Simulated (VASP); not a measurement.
# Al3Sb2P (P4/mmm) in VASP: relaxation of cell and atoms with PBE

Aim: the relaxation of cell and atoms of Al3Sb2P with PBE.

All numbers are computed with VASP 6.6.1; they aren't measurements. Logs are shortened: lines on timing, memory, paths and dates and some standing lists are left out, and cuts for length are marked.

**1. The cell of the first run**

Symmetry: P4/mmm, No. 123, tetragonal system. The conventional cell has a = 3.340 Å, b = 3.340 Å, c = 10.670 Å, α = 90.00°, β = 90.00°, γ = 90.00°. Within 3.6 Å of Al (site symmetry 4mm) lie 5 Al at 2.70 to 3.34 Å and 4 P at 2.72 Å and 4 Sb at 3.14 Å. Al (site symmetry 4/mmm) has 8 Sb at 3.04 Å and 6 Al at 3.34 to 3.99 Å within 4.0 Å. Within 4.0 Å of Sb (site symmetry 4mm) lie 8 Al at 3.04 to 3.14 Å and 5 Sb at 3.34 to 3.84 Å and 1 P at 3.41 Å. P (site symmetry 4/mmm) has 8 Al at 2.72 Å and 4 P at 3.34 Å and 2 Sb at 3.41 Å within 3.6 Å.

The cell was generated, and may not be a known phase.

**2. Relaxation of cell and atoms, PBE**

Input file INCAR:

```
SYSTEM = Al3Sb2P
ALGO = Normal ; EDIFF = 1E-7
EDIFFG = -0.01 ; ENCUT = 600
GGA = PE ; IBRION = 2
ISIF = 3 ; ISMEAR = 0
LASPH = .True. ; LCHARG = .False.
LREAL = .False. ; LWAVE = .False.
NELM = 100 ; NSW = 100
PREC = Accurate ; SIGMA = 0.1
```

Input file KPOINTS:

```
k-points
0
Gamma
  12 12 4
  0 0 0
```

Input file POSCAR:

```
Al3Sb2P
1.0
    3.3402633592      0.0000000000      0.0000000000
    0.0000000000      3.3402633592      0.0000000000
    0.0000000000      0.0000000000     10.6701184964
Al Sb P
3 2 1
Direct
    0.5000000000      0.5000000000      0.1263312379
    0.5000000000      0.5000000000      0.5000000000
    0.5000000000      0.5000000000      0.8736687621
    0.0000000000      0.0000000000      0.3200375449
    0.0000000000      0.0000000000      0.6799624551
    0.0000000000      0.0000000000      0.0000000000
```

Potentials or basis: VASP PAW PBE potentials, release 64 (Al, Sb, P).

The run is started by

```
cat potpaw_PBE.64/Al/POTCAR potpaw_PBE.64/Sb/POTCAR potpaw_PBE.64/P/POTCAR > POTCAR
mpirun -np 1 vasp_std > vasp.out
```

OUTCAR:

```text
SYSTEM = Al3Sb2P
   EDIFF = 1E-7
   EDIFFG = -0.01
   ENCUT = 600
   GGA = PE
   IBRION = 2
   ISIF = 3
   ISMEAR = 0
   LASPH = .True.
   LREAL = .False.
   NELM = 100
   NSW = 100
   PREC = Accurate

 ion  position               nearest neighbor table
   1  0.500  0.500  0.126-   3 2.70   6 2.72   6 2.72   6 2.72   6 2.72   4 3.14   4 3.14   4 3.14
                             4 3.14
   2  0.500  0.500  0.500-   4 3.04   5 3.04   4 3.04   5 3.04   4 3.04   5 3.04   4 3.04   5 3.04

   3  0.500  0.500  0.874-   1 2.70   6 2.72   6 2.72   6 2.72   6 2.72   5 3.14   5 3.14   5 3.14
                             5 3.14
   4  0.000  0.000  0.320-   2 3.04   2 3.04   2 3.04   2 3.04   1 3.14   1 3.14   1 3.14   1 3.14

   5  0.000  0.000  0.680-   2 3.04   2 3.04   2 3.04   2 3.04   3 3.14   3 3.14   3 3.14   3 3.14

   6  0.000  0.000  0.000-   1 2.72   3 2.72   1 2.72   3 2.72   1 2.72   3 2.72   1 2.72   3 2.72

  LATTYP: Found a simple tetragonal cell.
 ALAT       =     3.3402633592
 C/A-ratio  =     3.1943943782

  Lattice vectors:

 A1 = (   3.3402633592,   0.0000000000,   0.0000000000)
 A2 = (   0.0000000000,   3.3402633592,   0.0000000000)
 A3 = (   0.0000000000,   0.0000000000,  10.6701184964)

Analysis of symmetry for initial positions (statically):
=====================================================================
 Subroutine PRICEL returns:
 Original cell was already a primitive cell.

 Routine SETGRP: Setting up the symmetry group for a
 simple tetragonal supercell.

 Subroutine GETGRP returns: Found 16 space group operations
 (whereof 16 operations were pure point group operations)
 out of a pool of 16 trial point group operations.

The static configuration has the point symmetry D_4h.

Analysis of symmetry for dynamics (positions and initial velocities):
=====================================================================
 Subroutine PRICEL returns:
 Original cell was already a primitive cell.

 Routine SETGRP: Setting up the symmetry group for a
 simple tetragonal supercell.

 Subroutine GETGRP returns: Found 16 space group operations
 (whereof 16 operations were pure point group operations)
 out of a pool of 16 trial point group operations.

The dynamic configuration has the point symmetry D_4h.

 Subroutine INISYM returns: Found 16 space group operations
 (whereof 16 operations are pure point group operations),
 and found     1 'primitive' translations

----------------------------------------------------------------------------------------

                                     Primitive cell

  volume of cell :     119.0503

  direct lattice vectors                    reciprocal lattice vectors
     3.340263359  0.000000000  0.000000000     0.299377592  0.000000000  0.000000000
     0.000000000  3.340263359  0.000000000     0.000000000  0.299377592  0.000000000
     0.000000000  0.000000000 10.670118496     0.000000000  0.000000000  0.093719671

  length of vectors
     3.340263359  3.340263359 10.670118496     0.299377592  0.299377592  0.093719671

  position of ions in fractional coordinates (direct lattice)
     0.500000000  0.500000000  0.126331238
     0.500000000  0.500000000  0.500000000
     0.500000000  0.500000000  0.873668762
     0.000000000  0.000000000  0.320037545
     0.000000000  0.000000000  0.679962455
     0.000000000  0.000000000  0.000000000

  ion indices of the primitive-cell ions
   primitive index   ion index
                 1           1
                 2           2
                 3           3
                 4           4
                 5           5
                 6           6

----------------------------------------------------------------------------------------

 KPOINTS: k-points

Automatic generation of k-mesh.
 Grid dimensions read from file:
 generate k-points for:   12   12    4

 Generating k-lattice:

  Cartesian coordinates                     Fractional coordinates (reciprocal lattice)
     0.024948133  0.000000000  0.000000000     0.083333333  0.000000000  0.000000000
     0.000000000  0.024948133  0.000000000     0.000000000  0.083333333  0.000000000
     0.000000000  0.000000000  0.023429918     0.000000000  0.000000000  0.250000000

  Length of vectors
     0.024948133  0.024948133  0.023429918

  Shift w.r.t. Gamma in fractional coordinates (k-lattice)
     0.000000000  0.000000000  0.000000000

 Subroutine IBZKPT returns following result:
 ===========================================

 Found     84 irreducible k-points:

 Following reciprocal coordinates:
            Coordinates               Weight
  0.000000  0.000000  0.000000      1.000000
  0.083333  0.000000  0.000000      4.000000
  0.166667  0.000000  0.000000      4.000000
  0.250000  0.000000  0.000000      4.000000
  0.333333  0.000000  0.000000      4.000000
  0.416667  0.000000  0.000000      4.000000
[... 16 lines left out ...]
  0.333333  0.333333  0.000000      4.000000
  0.416667  0.333333  0.000000      8.000000
 [... further k-points ...]
   k-points           NKPTS =     84   k-points in BZ     NKDIM =     84   number of bands    NBANDS=     16
   number of dos      NEDOS =    301   number of ions     NIONS =      6
   total plane-waves  NPLWV =  70560
   dimension x,y,z NGX =    28 NGY =   28 NGZ =   90
   dimension x,y,z NGXF=    56 NGYF=   56 NGZF=  180
   ions per type =               3   2   1
   NGX,Y,Z   is equivalent  to a cutoff of  13.94, 13.94, 14.02 a.u.
   NGXF,Y,Z  is equivalent  to a cutoff of  27.87, 27.87, 28.04 a.u.
 SYSTEM =  Al3Sb2P
   PREC   = accura    normal or accurate (medium, high low for compatibility)
   ISTART =      0    job   : 0-new  1-cont  2-samecut
   ICHARG =      2    charge: 1-file 2-atom 10-const
   ISPIN  =      1    spin polarized calculation?
   LNONCOLLINEAR =      F non collinear calculations
   LSORBIT =      F    spin-orbit coupling
   LASPH  =      T    aspherical Exc in radial PAW
   ENCUT  =  600.0 eV  44.10 Ry    6.64 a.u.   6.67  6.67 21.31*2*pi/ulx,y,z
   NELM   =    100;   NELMIN=  2; NELMDL= -5     # of ELM steps
   EDIFF  = 0.1E-06   stopping-criterion for ELM
   LREAL  =      F    real-space projection
   EDIFFG = -.1E-01   stopping-criterion for IOM
   NSW    =    100    number of steps for IOM
   IBRION =      2    ionic relax: 0-MD 1-quasi-New 2-CG
   NFREE  =      1    steps in history (QN), initial steepest desc. (CG)
   ISIF   =      3    stress and relaxation
   ISYM   =      2    0-nonsym 1-usesym 2-fastsym
   POTIM  = 0.5000    time-step for ionic-motion
   TEBEG  =    0.0;   TEEND  =   0.0 temperature during run
   PSTRESS=    0.0 pullay stress
   NELECT =      24.0000    total number of electrons
   NUPDOWN=      -1.0000    fix difference up-down
   EMIN   =  10.00;   EMAX   =-10.00  energy-range for DOS
   EFERMI =   0.00;   METHOD = LEGACY
   ISMEAR =     0;   SIGMA  =   0.10  broadening in eV -4-tet -1-fermi 0-gaus
   EFERMI_NEDOS =   21; number of points for ismear=-14 and -15
   IALGO  =     38    algorithm
   IMIX   =      4    mixing-type and parameters
     AMIX     =   0.40;   BMIX     =  1.00
     AMIX_MAG =   1.60;   BMIX_MAG =  1.00
  volume/ion in A,a.u.               =      19.84       133.90
  Fermi-wavevector in a.u.,A,eV,Ry     =   0.959920  1.813986 12.537039  0.921446
  Thomas-Fermi vector in A             =   2.089159
   LORBIT       =      0    0 simple, 1 ext, 2 COOP (PROOUT), +10 PAW based schemes
   GGA     = PE    functional components
   LHFCALC =     F    Hartree Fock is set to
   AEXX    =    0.0000 exact exchange contribution
   IVDW    =     0    specifies the selected vdW correction
   LEPSILON=     F    determine dielectric tensor
   LRPA    =     F    only Hartree local field effects (RPA)
 conjugate gradient relaxation of ions
 non-spin polarized calculation
 Gauss-broadening in eV      SIGMA  =   0.10
  energy-cutoff  :      600.00
  volume of cell :      119.05
 maximum number of plane-waves:      4007
 NGX is ok and might be reduce to    28
   NGX = 13   NGY = 13   NGZ = 43

--------------------------------------- Ionic step        1  -------------------------------------------

 number of electron      24.0000000 magnetization

 Free energy of the ion-electron system (eV)
  ---------------------------------------------------
  ext. energy  EPLUGINS =         0.00000000
  ---------------------------------------------------
  free energy    TOTEN  =       -23.93991263 eV

  energy without entropy =      -23.92502332  energy(sigma->0) =      -23.93246797

------------------------ aborting loop because EDIFF is reached ----------------------------------------

  FORCE on cell =-STRESS in cart. coord.  units (eV):
  Direction    XX          YY          ZZ          XY          YZ          ZX
  --------------------------------------------------------------------------------------
  -------------------------------------------------------------------------------------
  Total       -0.1143201     -0.1143201      1.4728058      0.0000000      0.0000000     -0.0000000
  in kB       -1.5385172     -1.5385172     19.8209927      0.0000000      0.0000000     -0.0000000
  external PRESSURE =       5.5813194 kB  Pullay stress =       0.0000000 kB
[... 101 lines left out ...]
  FREE ENERGIE OF THE ION-ELECTRON SYSTEM (eV)
  ---------------------------------------------------
  free  energy   TOTEN  =       -23.9638838648 eV

  energy  without entropy=      -23.9488727076  energy(sigma->0) =      -23.95637829

[... ionic steps 4 to 10 ...]

--------------------------------------- Ionic step       11  -------------------------------------------

 number of electron      24.0000000 magnetization

------------------------ aborting loop because EDIFF is reached ----------------------------------------
[... 75 lines left out ...]
--------------------------------------- Ionic step       13  -------------------------------------------

 number of electron      24.0000000 magnetization

 Free energy of the ion-electron system (eV)
  ---------------------------------------------------
  ext. energy  EPLUGINS =         0.00000000
  ---------------------------------------------------
  free energy    TOTEN  =       -23.98581170 eV

  energy without entropy =      -23.97451249  energy(sigma->0) =      -23.98016209

 E-fermi :   8.1802     XC(G=0): -10.2587

 val. band max:        8.1764739471   @ k =   0.2500   0.0000   0.2500
 cond. band min:       8.1941827760   @ k =   0.5000   0.0000   0.5000
 fundamental gap:      0.0177088289
 Fermi energy:         8.1802446624

 k-point     1 :       0.0000    0.0000    0.0000
  band No.  band energies     occupation
      1      -4.9036      2.00000
      2      -3.7331      2.00000
      3      -3.4393      2.00000
      4       1.1997      2.00000
      5       1.3011      2.00000
      6       6.1703      2.00000
[... 433 lines left out ...]
      3      -0.1555      2.00000
      4       1.7782      2.00000
      5       3.2868      2.00000
      6       3.5935      2.00000
[... 8 lines left out ...]
     15       8.6235      0.00000
     16       9.1420      0.00000

 [... further k-points ...]

------------------------ aborting loop because EDIFF is reached ----------------------------------------

  FORCE on cell =-STRESS in cart. coord.  units (eV):
  Direction    XX          YY          ZZ          XY          YZ          ZX
  --------------------------------------------------------------------------------------
  -------------------------------------------------------------------------------------
  Total       -0.0225335     -0.0225335     -0.0102469      0.0000000      0.0000000      0.0000000
  in kB       -0.2983517     -0.2983517     -0.1356720      0.0000000      0.0000000      0.0000000
  external PRESSURE =      -0.2441252 kB  Pullay stress =       0.0000000 kB
[... 21 lines left out ...]
  FREE ENERGIE OF THE ION-ELECTRON SYSTEM (eV)
  ---------------------------------------------------
  free  energy   TOTEN  =       -23.9858116956 eV

  energy  without entropy=      -23.9745124937  energy(sigma->0) =      -23.98016209

 reached required accuracy - stopping structural energy minimisation
```

Wall time 14 min (1 thread of Intel Xeon 6975P-C (Granite Rapids), shared host); peak memory 0.41 GiB.

What came out:

```yaml
Free_energy: -23.9858 eV
Relaxed_volume: 20.17 Å³/atom
Relaxed_cell: a = 3.302 Å, b = 3.302 Å, c = 11.100 Å, α = 90.00°, β = 90.00°, γ = 90.00°
Space_group_after_relaxing_to_0.1_Å: P4/mmm (No. 123)
Energy_gained_by_relaxing: 7.6 meV/atom
Ionic_steps: 13
Pressure_after_relaxing: 0.0 GPa
Largest_force_after_relaxing: 0.005 eV/Å
```

Forces in eV/Å, atoms in the order of the input:
```
Al   0.000  0.000  0.005
Al   0.000  0.000  0.000
Al   0.000  0.000 -0.005
Sb   0.000  0.000 -0.004
Sb   0.000  0.000  0.004
P    0.000  0.000  0.000
```

Step by step:
| step | energy change (eV) | largest force (eV/Å) | pressure (GPa) | volume (Å³) |
| --- | --- | --- | --- | --- |
| 1 | 0.0000 | 0.1440 | 0.56 | 119.05 |
| 2 | -0.0157 | 0.2166 | -0.07 | 120.24 |
| 3 | -0.0240 | 0.2895 | -0.97 | 122.16 |
| 4 | -0.0342 | 0.2325 | -0.63 | 121.73 |
| 5 | -0.0403 | 0.1442 | -0.15 | 121.17 |
| 6 | -0.0403 | 0.1357 | -0.10 | 121.12 |
| 7 | -0.0430 | 0.0848 | -0.01 | 120.96 |
| 8 | -0.0444 | 0.0694 | 0.11 | 120.73 |
| 9 | -0.0449 | 0.0552 | 0.00 | 120.93 |
| 10 | -0.0452 | 0.0157 | -0.31 | 121.51 |
| 11 | -0.0453 | 0.0297 | -0.20 | 121.30 |
| 12 | -0.0457 | 0.0186 | -0.12 | 121.17 |
| 13 | -0.0459 | 0.0045 | -0.02 | 121.01 |

Final structure:
```cif
data_structure
_symmetry_space_group_name_H-M 'P 1'
_symmetry_Int_Tables_number 1
_cell_length_a 3.3017
_cell_length_b 3.3017
_cell_length_c 11.1002
_cell_angle_alpha 90.000
_cell_angle_beta 90.000
_cell_angle_gamma 90.000
_cell_volume 121.01
loop_
_atom_site_label
_atom_site_type_symbol
_atom_site_fract_x
_atom_site_fract_y
_atom_site_fract_z
_atom_site_occupancy
Al1 Al 0.50000 0.50000 0.12058 1
Al2 Al 0.50000 0.50000 0.50000 1
Al3 Al 0.50000 0.50000 0.87942 1
Sb1 Sb 0.00000 0.00000 0.31797 1
Sb2 Sb 0.00000 0.00000 0.68203 1
P1 P 0.00000 0.00000 0.00000 1
```

Caveat: the highest band isn't always empty, so the run may have too few bands; spin-orbit coupling is left out, which moves the levels of the heavy elements.

Checking the settings:

The output of the VASP run above holds a warning:

```
Your highest band is occupied at some k-points! Unless you are
performing a calculation for an insulator or semiconductor, without
unoccupied bands, you have included TOO FEW BANDS!! Please increase
the parameter NBANDS in file INCAR to ensure that the highest band
is unoccupied at all k-points. It is always recommended to include
a few unoccupied bands to accelerate the convergence of
molecular-dynamics runs (even for insulators or semiconductors),
since the presence of unoccupied bands improves wavefunction
prediction and helps to suppress 'band-crossings'.
```

With 16 bands the highest one wasn't always empty. A run without an empty band can't tell whether further states should be occupied, and if they should, its results are off.

So the calculation was run again with this line in the INCAR, all else as before:

```
NBANDS = 23
```

The warning no longer appears.

|  | first run | second run |
| --- | --- | --- |
| energy per atom, σ → 0 (eV) | -3.9967 | -3.9967 |
| relaxed volume per atom (Å³) | 20.17 | 20.16 |
| relaxed length of the first cell vector (Å) | 3.302 | 3.302 |
| relaxed length of the third cell vector (Å) | 11.100 | 11.098 |

Here the values hardly move, which could only be known by checking.

Both runs used VASP 6.6.1, the later one in a build with local bug fixes. The second took 15 min on one core of an Intel Xeon 6975P-C, on a shared host.
